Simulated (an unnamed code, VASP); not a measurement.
## SiTe2: VASP beside the unnamed code

Wanted: the spread between two codes on one cell, functional and k mesh. The cell is taken from a series of runs on this material, whose earlier steps may have relaxed, scaled, displaced or heated it; both programs get it as it stands.

Calculated with the unnamed code; plane waves, with VASP 6.6.1 beside it; PBEsol.

## (1) The structure

The cell holds 3 atoms: 1 Si and 2 Te. Cell: a = 3.665 Å, b = 3.721 Å, c = 30.424 Å, α = 90.0°, β = 90.0°, γ = 119.5°. Vacuum lies along c.

As a file:

```xyz
3
Lattice="3.6648 0.0000 0.0000 -1.8324 3.2386 0.0000 0.0000 0.0000 30.4240" Properties=species:S:1:pos:R:3
Si    0.0000    0.0000   10.0000
Te    0.0000    2.1484   11.6249
Te    1.8324    1.0902    8.3751
```

## (2) VASP: zone-centre phonons, PBEsol

Second derivatives magnify differences that forces hide, and they need a tight electronic threshold.

Lines of VASP's logs that name or quote its potential files are left out.

File INCAR:

```
SYSTEM = SiTe2
PREC = Accurate
ENCUT = 500
EDIFF = 1E-08
NELM = 120
ISMEAR = 1
SIGMA = 0.2
LREAL = .FALSE.
ALGO = Normal
GGA = PS
NBANDS = 14
LORBIT = 11
LWAVE = .FALSE.
LCHARG = .FALSE.
ISIF = 2
LDIPOL = .TRUE.
IDIPOL = 3
DIPOL = 0.5 0.5 0.329
LVHAR = .TRUE.
IBRION = 8
LASPH = .TRUE.
GGA_COMPAT = .FALSE.
NELMDL = -8
KPAR = 2
```

File POSCAR:

```
SiTe2
1.0
    3.6648137726      0.0000000000      0.0000000000
   -1.8324068863      3.2385937012      0.0000000000
    0.0000000000      0.0000000000     30.4240000000
Si Te
1 2
Direct
    0.0000000000      0.0000000000      0.3286878780
    0.3316891670      0.6633783339      0.3820956438
    0.6683108331      0.3366216661      0.2752801122
```

File KPOINTS:

```
Automatic mesh
0
Gamma
15 15 1
0 0 0
```

PAW data sets: Si and Te (PBE family, release 64).

Run with:

```bash
$ mpirun -np 2 vasp_std
```

Numbers of over 12 decimals in the logs are rounded to 6 here.

Output:

```text
[banner, memory and clock lines left out]
running    2 mpi-ranks, on    1 nodes
 distrk:  each k-point on    1 cores,    2 groups
 distr:  one band on    1 cores,    1 groups

 POSCAR found type information on POSCAR SiTe
 POSCAR found :  2 types and       3 ions
|                                                                             |
|               ----> ADVICE to this user running VASP <----                  |
|                                                                             |
|     You enforced a specific xc type in the INCAR file but a different       |
|     [... a line on the potential file left out ...]
|     I HOPE YOU KNOW WHAT YOU ARE DOING!                                     |
|                                                                             |

 LDA part: xc-table for (Slater+PW92), standard interpolation
 POSCAR, INCAR and KPOINTS ok, starting setup
 FFT: planning ... GRIDC
 FFT: planning ... GRID_SOFT
 FFT: planning ... GRID
 WAVECAR not read
 entering main loop
       N       E                     dE             d eps       ncg     rms          rms(c)
DAV:   1     0.105285962288E+03    0.10529E+03   -0.42784E+03  1792   0.732E+02
DAV:   2    -0.259724074860E+01   -0.10788E+03   -0.10029E+03  3096   0.124E+02
DAV:   3    -0.124897552343E+02   -0.98925E+01   -0.97370E+01  2380   0.478E+01
DAV:   4    -0.127791524155E+02   -0.28940E+00   -0.28812E+00  2422   0.102E+01
DAV:   5    -0.127904887004E+02   -0.11336E-01   -0.11334E-01  2962   0.213E+00
DAV:   6    -0.127905941605E+02   -0.10546E-03   -0.10546E-03  2638   0.181E-01
DAV:   7    -0.127905992667E+02   -0.51062E-05   -0.51060E-05  2958   0.347E-02
DAV:   8    -0.127905993877E+02   -0.12105E-06   -0.12109E-06  2724   0.390E-03    0.996E+00
DAV:   9    -0.126850960995E+02    0.10550E+00   -0.95390E-02  2344   0.209E+00    0.540E+00
DAV:  10    -0.126530050651E+02    0.32091E-01   -0.71966E-02  2416   0.153E+00    0.538E-01
DAV:  11    -0.126523841765E+02    0.62089E-03   -0.83638E-03  2380   0.578E-01    0.317E-01
DAV:  12    -0.126522476799E+02    0.13650E-03   -0.90044E-04  2824   0.177E-01    0.164E-01
DAV:  13    -0.126519101101E+02    0.33757E-03   -0.61733E-04  2362   0.135E-01    0.134E-01
DAV:  14    -0.126520407176E+02   -0.13061E-03   -0.69148E-05  2242   0.549E-02    0.315E-02
[...]
DAV:  22    -0.126524695000E+02   -0.43636E-05   -0.11796E-07  2272   0.102E-03    0.556E-04
DAV:  23    -0.126524718476E+02   -0.23476E-05   -0.30867E-08  2334   0.537E-04    0.366E-04
DAV:  24    -0.126524732826E+02   -0.14350E-05   -0.19600E-08  2092   0.391E-04    0.331E-04
DAV:  25    -0.126524737534E+02   -0.47082E-06   -0.15785E-09  1894   0.189E-04    0.114E-04
DAV:  26    -0.126524740235E+02   -0.27012E-06   -0.16183E-09  1646   0.149E-04    0.989E-05
DAV:  27    -0.126524740549E+02   -0.31341E-07    0.43248E-10  1904   0.570E-05    0.679E-05
DAV:  28    -0.126524740805E+02   -0.25696E-07    0.55409E-10  1514   0.429E-05    0.293E-05
DAV:  29    -0.126524740831E+02   -0.25158E-08    0.67017E-10  1898   0.180E-05
   1 F= -.12652474E+02 E0= -.12652540E+02  d E =0.198704E-03
 Linear response reoptimize wavefunctions to high precision
DAV:   1    -0.126524740848E+02   -0.17286E-08    0.68785E-10  1472   0.126E-05
DAV:   2    -0.126524740848E+02    0.72760E-11    0.69098E-10  1934   0.608E-06
 Linear response DOF=           6
 Linear response progress:
  Degree of freedom:   1/  6
       N       E                     dE             d eps       ncg     rms          rms(c)
RMM:   1    -0.187488995484E-01   -0.18749E-01    0.11637E-02  4342   0.837E-01
RMM:   2    -0.164012902915E-01    0.23476E-02   -0.13654E-03  2890   0.209E-01    0.977E-02
RMM:   3    -0.164340901611E-01   -0.32800E-04   -0.73654E-05  2883   0.523E-02    0.548E-02
RMM:   4    -0.165131419210E-01   -0.79052E-04   -0.33298E-05  2907   0.297E-02    0.547E-03
RMM:   5    -0.165025618278E-01    0.10580E-04   -0.15218E-06  3065   0.766E-03    0.230E-03
RMM:   6    -0.164943479341E-01    0.82139E-05   -0.18540E-07  3144   0.227E-03    0.905E-04
RMM:   7    -0.164949747320E-01   -0.62680E-06   -0.10545E-08  3054   0.775E-04    0.258E-04
RMM:   8    -0.164956098745E-01   -0.63514E-06    0.89779E-09  3238   0.218E-04    0.606E-05
RMM:   9    -0.164956687160E-01   -0.58841E-07    0.49484E-09  3073   0.109E-04    0.408E-05
RMM:  10    -0.164956802150E-01   -0.11499E-07    0.23216E-09  3381   0.312E-05    0.515E-06
RMM:  11    -0.164956829990E-01   -0.27840E-08   -0.12293E-09  3204   0.130E-05    0.224E-06
 first order change of Fermi-energy  -0.15476E-03
 force on displaced ion       1 direction 1 :  -4.377   0.000   0.000
 Linear response progress:
  Degree of freedom:   2/  6
       N       E                     dE             d eps       ncg     rms          rms(c)
RMM:   1    -0.190603313644E-01   -0.19060E-01    0.11956E-02  4425   0.845E-01
RMM:   2    -0.165459299142E-01    0.25144E-02   -0.14175E-03  2899   0.213E-01    0.995E-02
RMM:   3    -0.165795521384E-01   -0.33622E-04   -0.79794E-05  2977   0.532E-02    0.560E-02
RMM:   4    -0.166559039166E-01   -0.76352E-04   -0.35111E-05  3103   0.289E-02    0.114E-02
RMM:   5    -0.166527432953E-01    0.31606E-05   -0.51214E-06  3115   0.972E-03    0.364E-03
RMM:   6    -0.166399329084E-01    0.12810E-04   -0.68725E-07  3151   0.413E-03    0.997E-04
[...]
RMM:   7    -0.286204711329E-01   -0.43163E-04   -0.31553E-06  3279   0.832E-03    0.260E-03
RMM:   8    -0.286229075333E-01   -0.24364E-05   -0.11560E-07  3285   0.174E-03    0.125E-03
RMM:   9    -0.286416936568E-01   -0.18786E-04   -0.13936E-06  3265   0.402E-03    0.403E-04
RMM:  10    -0.286451348951E-01   -0.34412E-05   -0.88889E-08  3321   0.963E-04    0.304E-04
RMM:  11    -0.286485223674E-01   -0.33875E-05   -0.25466E-07  3276   0.129E-03    0.257E-04
RMM:  12    -0.286494523736E-01   -0.93001E-06   -0.13621E-07  3496   0.711E-04    0.996E-05
RMM:  13    -0.286494181244E-01    0.34249E-07   -0.16486E-07  3453   0.513E-04    0.801E-05
RMM:  14    -0.286489676451E-01    0.45048E-06   -0.34648E-07  3556   0.322E-04    0.601E-05
RMM:  15    -0.286483286169E-01    0.63903E-06   -0.15967E-07  3498   0.230E-04    0.194E-05
RMM:  16    -0.286479330547E-01    0.39556E-06   -0.12111E-07  3497   0.797E-05    0.870E-06
RMM:  17    -0.286477308947E-01    0.20216E-06   -0.26679E-08  3453   0.326E-05    0.629E-06
RMM:  18    -0.286476457099E-01    0.85185E-07   -0.25255E-08  3217   0.186E-05    0.239E-06
RMM:  19    -0.286476386864E-01    0.70235E-08   -0.70463E-09  3050   0.781E-06    0.178E-06
 first order change of Fermi-energy   0.26237E-01
 force on displaced ion       1 direction 3 :   0.000  -0.335  -4.848
 Linear response progress:
  Degree of freedom:   4/  6
       N       E                     dE             d eps       ncg     rms          rms(c)
RMM:   1    -0.403488345893E-01   -0.40349E-01    0.30687E-02  7611   0.104E+00
RMM:   2    -0.398105355003E-01    0.53830E-03   -0.20359E-03  5159   0.277E-01    0.699E-02
RMM:   3    -0.398693324252E-01   -0.58797E-04   -0.12315E-04  5138   0.667E-02    0.503E-02
RMM:   4    -0.399384256390E-01   -0.69093E-04   -0.18410E-05  5297   0.266E-02    0.143E-02
RMM:   5    -0.399641214785E-01   -0.25696E-04   -0.96576E-07  5482   0.862E-03    0.337E-03
RMM:   6    -0.399596222122E-01    0.44993E-05   -0.12898E-08  5572   0.255E-03    0.576E-04
RMM:   7    -0.399586261161E-01    0.99610E-06    0.24924E-08  5778   0.739E-04    0.286E-04
RMM:   8    -0.399586532799E-01   -0.27164E-07   -0.83607E-10  5684   0.277E-04    0.115E-04
RMM:   9    -0.399590232678E-01   -0.36999E-06    0.64306E-10  5809   0.158E-04    0.247E-05
RMM:  10    -0.399589943861E-01    0.28882E-07    0.12563E-08  5933   0.537E-05    0.103E-05
RMM:  11    -0.399589892061E-01    0.51800E-08   -0.95482E-09  5782   0.199E-05    0.611E-06
 first order change of Fermi-energy  -0.93601E-04
 force on displaced ion       2 direction 1 :  -2.761   0.010  -0.003
 Linear response progress:
  Degree of freedom:   5/  6
       N       E                     dE             d eps       ncg     rms          rms(c)
RMM:   1    -0.409236877208E-01   -0.40924E-01    0.31776E-02  4332   0.105E+00
RMM:   2    -0.403218502899E-01    0.60184E-03   -0.20420E-03  2929   0.279E-01    0.709E-02
RMM:   3    -0.403855604579E-01   -0.63710E-04   -0.12754E-04  2945   0.680E-02    0.511E-02
RMM:   4    -0.404551614793E-01   -0.69601E-04   -0.21192E-05  3079   0.272E-02    0.154E-02
RMM:   5    -0.404848210871E-01   -0.29660E-04   -0.41134E-06  3155   0.104E-02    0.438E-03
RMM:   6    -0.404809532201E-01    0.38679E-05   -0.86439E-07  3119   0.398E-03    0.233E-03
RMM:   7    -0.404777283331E-01    0.32249E-05   -0.92620E-08  3184   0.149E-03    0.438E-04
RMM:   8    -0.404774015647E-01    0.32677E-06   -0.53601E-09  3298   0.428E-04    0.208E-04
RMM:   9    -0.404776071446E-01   -0.20558E-06    0.82850E-09  3259   0.179E-04    0.343E-05
RMM:  10    -0.404776202513E-01   -0.13107E-07    0.35278E-08  3328   0.640E-05    0.157E-05
RMM:  11    -0.404775960105E-01    0.24241E-07    0.10997E-08  3269   0.529E-05    0.111E-05
RMM:  12    -0.404776359444E-01   -0.39934E-07    0.15817E-08  3448   0.313E-05    0.594E-06
RMM:  13    -0.404776346455E-01    0.12989E-08    0.18629E-08  3361   0.356E-05    0.337E-06
 first order change of Fermi-energy  -0.70889E-02
 force on displaced ion       2 direction 2 :  -0.000  -2.773  -0.116
 Linear response progress:
  Degree of freedom:   6/  6
       N       E                     dE             d eps       ncg     rms          rms(c)
RMM:   1    -0.895511025666E-01   -0.89551E-01    0.12331E-01  5159   0.146E+00
RMM:   2    -0.788827670835E-01    0.10668E-01   -0.68752E-03  3215   0.526E-01    0.213E-01
RMM:   3    -0.761484476670E-01    0.27343E-02   -0.80886E-03  3599   0.284E-01    0.179E-01
RMM:   4    -0.739770526717E-01    0.21714E-02   -0.93069E-04  2999   0.120E-01    0.650E-02
RMM:   5    -0.739590108144E-01    0.18042E-04   -0.16371E-04  3136   0.529E-02    0.219E-02
RMM:   6    -0.740348352247E-01   -0.75824E-04   -0.67912E-06  3210   0.142E-02    0.159E-02
RMM:   7    -0.741596885472E-01   -0.12485E-03   -0.72676E-06  3321   0.115E-02    0.303E-03
RMM:   8    -0.741723626541E-01   -0.12674E-04   -0.55179E-07  3323   0.322E-03    0.189E-03
RMM:   9    -0.742363140223E-01   -0.63951E-04   -0.18076E-06  3196   0.462E-03    0.884E-04
RMM:  10    -0.742523647276E-01   -0.16051E-04   -0.33621E-07  3307   0.164E-03    0.655E-04
RMM:  11    -0.742722261364E-01   -0.19861E-04   -0.11032E-06  3282   0.262E-03    0.351E-04
RMM:  12    -0.742725746741E-01   -0.34854E-06   -0.15284E-07  3432   0.545E-04    0.298E-04
RMM:  13    -0.742747597497E-01   -0.21851E-05   -0.16734E-07  3474   0.106E-03    0.188E-04
RMM:  14    -0.742744564559E-01    0.30329E-06    0.57689E-09  3476   0.556E-04    0.954E-05
RMM:  15    -0.742725726063E-01    0.18838E-05   -0.49934E-08  3518   0.546E-04    0.919E-05
RMM:  16    -0.742721774804E-01    0.39513E-06   -0.27075E-08  3430   0.131E-04    0.363E-05
RMM:  17    -0.742710727652E-01    0.11047E-05   -0.16151E-07  3494   0.118E-04    0.175E-05
RMM:  18    -0.742709164098E-01    0.15636E-06   -0.20062E-07  3485   0.457E-05    0.803E-06
RMM:  19    -0.742707503458E-01    0.16606E-06   -0.50691E-08  3385   0.262E-05    0.464E-06
RMM:  20    -0.742707289017E-01    0.21444E-07   -0.40033E-08  3323   0.145E-05    0.280E-06
RMM:  21    -0.742707893617E-01   -0.60460E-07   -0.10606E-08  3251   0.108E-05    0.214E-06
RMM:  22    -0.742708258896E-01   -0.36528E-07   -0.12634E-08  2866   0.537E-06    0.934E-07
RMM:  23    -0.742709129239E-01   -0.87034E-07   -0.42557E-09  3099   0.612E-06    0.830E-07
RMM:  24    -0.742709197796E-01   -0.68557E-08   -0.55083E-09  2557   0.446E-06    0.724E-07
 first order change of Fermi-energy   0.97698E+00
 force on displaced ion       2 direction 3 :   0.000  -0.098 -10.404
 Linear response finished
```

From OUTCAR (step 2):

```text
ion  position               nearest neighbor table
   1  0.000  0.000  0.329-   3 2.68   2 2.68   3 2.68   2 2.68   3 2.69   2 2.69
   2  0.332  0.663  0.382-   1 2.68   1 2.68   1 2.69
   3  0.668  0.337  0.275-   1 2.68   1 2.68   1 2.69

  LATTYP: Found a base centered orthorhombic cell.
 ALAT       =     3.6648137726
 B/A-ratio  =     1.7673987832
 C/A-ratio  =     8.3016496575

 Subroutine GETGRP returns: Found  4 space group operations
 (whereof  2 operations were pure point group operations)

The static configuration has the point symmetry C_1h.
 The point group associated with its full space group is C_2h.

 Found     64 irreducible k-points:

   k-points           NKPTS =     64   k-points in BZ     NKDIM =     64   number of bands    NBANDS=     14

   dimension x,y,z NGX =    28 NGY =   28 NGZ =  224
   dimension x,y,z NGXF=    56 NGYF=   56 NGZF=  448

   ENCUT  =  500.0 eV  36.75 Ry    6.06 a.u.   6.68  6.78 55.47*2*pi/ulx,y,z

   NELECT =      16.0000    total number of electrons

 k-points in reciprocal lattice and weights: Automatic mesh
   0.00000000  0.00000000  0.00000000       0.004
   0.06666667  0.00000000  0.00000000       0.018
   0.13333333  0.00000000  0.00000000       0.018
   0.20000000 -0.00000000  0.00000000       0.018
   0.26666667  0.00000000  0.00000000       0.018
   0.33333333 -0.00000000  0.00000000       0.018
   0.40000000  0.00000000  0.00000000       0.018
   0.46666667 -0.00000000  0.00000000       0.018
   0.00000000  0.06666667  0.00000000       0.009
[...]
0.00000000  0.46666667  0.00000000       0.009
   0.06666667  0.46666667  0.00000000       0.009

 dipolmoment           0.000000      0.000000      0.000000 electrons x Angstroem

 average (electrostatic) potential at core
       1 -92.0593       2 -96.3474       3 -96.3474

  Total        0.9375277      0.7707007      0.1184785      0.0000000     -0.0060167      0.0000000
  in kB        4.1597766      3.4195710      0.5256849      0.0000000     -0.0266960      0.0000000
  external PRESSURE =       2.7016775 kB  Pullay stress =       0.0000000 kB

  energy-cutoff  :      500.00
  volume of cell :      361.10
      direct lattice vectors                 reciprocal lattice vectors
     3.664813773  0.000000000  0.000000000     0.272865161  0.154387999  0.000000000
    -1.832406886  3.238593701  0.000000000     0.000000000  0.308775997  0.000000000
     0.000000000  0.000000000 30.424000000     0.000000000  0.000000000  0.032868788

 POSITION                                       TOTAL-FORCE (eV/Angst)
 -----------------------------------------------------------------------------------
      0.00000      0.00000     10.00000         0.000000      0.000000     -0.000000
      0.00000      2.14841     11.62488        -0.000000     -0.001820      0.037582
      1.83241      1.09018      8.37512         0.000000      0.001820     -0.037582
 -----------------------------------------------------------------------------------
    total drift:                               -0.000000      0.000000      0.000008

 Eigenvectors and eigenvalues of the dynamical matrix
 ----------------------------------------------------

   1 f  =    8.351242 THz    52.472399 2PiTHz  278.567438 cm-1    34.537945 meV
             X         Y         Z           dx          dy          dz
      0.000000  0.000000 10.000000    -0.000000    0.100534    0.799995
      0.000000  2.148413 11.624878     0.000000   -0.024200   -0.417570
      1.832407  1.090181  8.375122     0.000000   -0.024200   -0.417570

   2 f  =    6.502278 THz    40.855020 2PiTHz  216.892662 cm-1    26.891251 meV
             X         Y         Z           dx          dy          dz
      0.000000  0.000000 10.000000    -0.949125   -0.000000   -0.000000
      0.000000  2.148413 11.624878     0.222669   -0.000000   -0.000000
      1.832407  1.090181  8.375122     0.222669   -0.000000    0.000000

   3 f  =    6.316386 THz    39.687026 2PiTHz  210.691968 cm-1    26.122463 meV
             X         Y         Z           dx          dy          dz
      0.000000  0.000000 10.000000     0.000000   -0.943750    0.072959
      0.000000  2.148413 11.624878    -0.000000    0.220933   -0.056524
      1.832407  1.090181  8.375122     0.000000    0.220933   -0.056524

   4 f  =    4.484003 THz    28.173819 2PiTHz  149.570226 cm-1    18.544336 meV
             X         Y         Z           dx          dy          dz
      0.000000  0.000000 10.000000     0.000000   -0.000000    0.000000
      0.000000  2.148413 11.624878    -0.000000   -0.002726   -0.707102
      1.832407  1.090181  8.375122     0.000000    0.002726    0.707102

   5 f  =    2.577726 THz    16.196332 2PiTHz   85.983692 cm-1    10.660614 meV
             X         Y         Z           dx          dy          dz
      0.000000  0.000000 10.000000     0.000000   -0.000000    0.000000
      0.000000  2.148413 11.624878     0.000000   -0.707102    0.002726
      1.832407  1.090181  8.375122    -0.000000    0.707102   -0.002726

   6 f  =    2.526886 THz    15.876891 2PiTHz   84.287834 cm-1    10.450355 meV
             X         Y         Z           dx          dy          dz
      0.000000  0.000000 10.000000    -0.000000   -0.000000    0.000000
      0.000000  2.148413 11.624878     0.707107    0.000000   -0.000000
      1.832407  1.090181  8.375122    -0.707107   -0.000000    0.000000

   7 f/i=    0.000240 THz     0.001511 2PiTHz    0.008021 cm-1     0.000994 meV
             X         Y         Z           dx          dy          dz
      0.000000  0.000000 10.000000     0.314901   -0.000000    0.000000
      0.000000  2.148413 11.624878     0.671132   -0.000000    0.000000
      1.832407  1.090181  8.375122     0.671132   -0.000000    0.000000

   8 f/i=    0.002872 THz     0.018045 2PiTHz    0.095796 cm-1     0.011877 meV
             X         Y         Z           dx          dy          dz
      0.000000  0.000000 10.000000     0.000000    0.314435   -0.000892
      0.000000  2.148413 11.624878     0.000000    0.671239   -0.001904
      1.832407  1.090181  8.375122     0.000000    0.671239   -0.001904

   9 f/i=    2.736406 THz    17.193344 2PiTHz   91.276671 cm-1    11.316860 meV
             X         Y         Z           dx          dy          dz
      0.000000  0.000000 10.000000    -0.000000    0.018960   -0.595553
      0.000000  2.148413 11.624878    -0.000000   -0.006447   -0.567835
      1.832407  1.090181  8.375122    -0.000000   -0.006447   -0.567835

 ELASTIC MODULI CONTR FROM IONIC RELAXATION (kBar)
 Direction    XX          YY          ZZ          XY          YZ          ZX
 --------------------------------------------------------------------------------
 XX         -22.9616    -13.9458    -60.0962     -0.0000     16.5025      0.0000
 YY         -13.9458    -27.8152    -76.7688     -0.0000    -11.0629      0.0000
 ZZ         -60.0962    -76.7688   -241.1114     -0.0000     -0.7012      0.0000
 XY          -0.0000     -0.0000     -0.0000     -6.5825     -0.0000     24.3665
 YZ          16.5025    -11.0629     -0.7012     -0.0000    -34.8433      0.0000
 ZX           0.0000      0.0000      0.0000     24.3665      0.0000    -90.1979
 --------------------------------------------------------------------------------

 vacuum level on the upper side and lower side of the slab         2.524         2.524
```

Energies printed during the response cycles are not total energies of the cell. The PAW data sets were made with PBE, which is usual practice but a small mismatch for other functionals.

## Going back: the dipole correction in a response run

The input of VASP's phonon run in step 2 combines linear response (IBRION = 8) with the dipole correction (LDIPOL). VASP doesn't warn of that, but in this version the combination can spoil the modes that move atoms along the normal. The modes show it: a free slab can be moved in any direction at no cost, so three of them must be zero, yet only two lie within 10 cm⁻¹ of zero.

The rerun leaves the dipole correction out. Changes to INCAR:

```diff
-LDIPOL = .TRUE.
-IDIPOL = 3
-DIPOL = 0.5 0.5 0.329
-LVHAR = .TRUE.
-KPAR = 2
+KPAR = 8
```

KPAR shares the k points among the ranks. Before and after:

| run | LDIPOL |
| --- | --- |
| first run | on |
| rerun | off |
| finite displacements | on |

The modes in cm⁻¹, with imaginary ones negative and each column sorted, so that a row need not be the same vibration throughout:

| no. | first run | rerun | finite displacements |
| --- | --- | --- | --- |
| 1 | -91.3 | -0.3 | -0.1 |
| 2 | -0.1 | 0.0 | -0.1 |
| 3 | 0.0 | 0.0 | 0.0 |
| 4 | 84.3 | 84.3 | 84.5 |
| 5 | 86.0 | 86.0 | 85.8 |
| 6 | 149.6 | 149.5 | 149.5 |
| 7 | 210.7 | 210.9 | 210.9 |
| 8 | 216.9 | 216.9 | 216.9 |
| 9 | 278.6 | 307.7 | 307.9 |

Finite displacements (IBRION = 6) are an independent check, and do work with the dipole correction. Row by row, the rerun and that check differ by at most 0.3 cm⁻¹. Differences are taken before rounding. The first run was on 2 MPI ranks of AMD EPYC 7R43 (Zen 3), shared host. The new runs used another build of VASP 6.6.1, on 8 MPI ranks of AMD EPYC (Zen 3) in a virtual machine, shared host.

Row by row, the first run and the rerun differ most at no. 1 (-91.3 against -0.3 cm⁻¹) and no. 9 (278.6 against 307.7 cm⁻¹). The new values replace the first ones. The other numbers above are still those of the first settings.

(Part 1 of 2 ends here.)

[Lines on the potential files, build, host, timing and source positions are cut from VASP's logs without a mark.]

[Logs are printed without paths, hosts, clocks, repeated set-up lines and the standing remarks that a program may print on its own settings, such as how far it seeks lower states.]

[Hosts, paths, dates, database ids (printed as entryN), source tags and the programs' standing remarks are cut or masked in the printed files.]

[VASP runs that did not converge can be left out without a line of their own.]
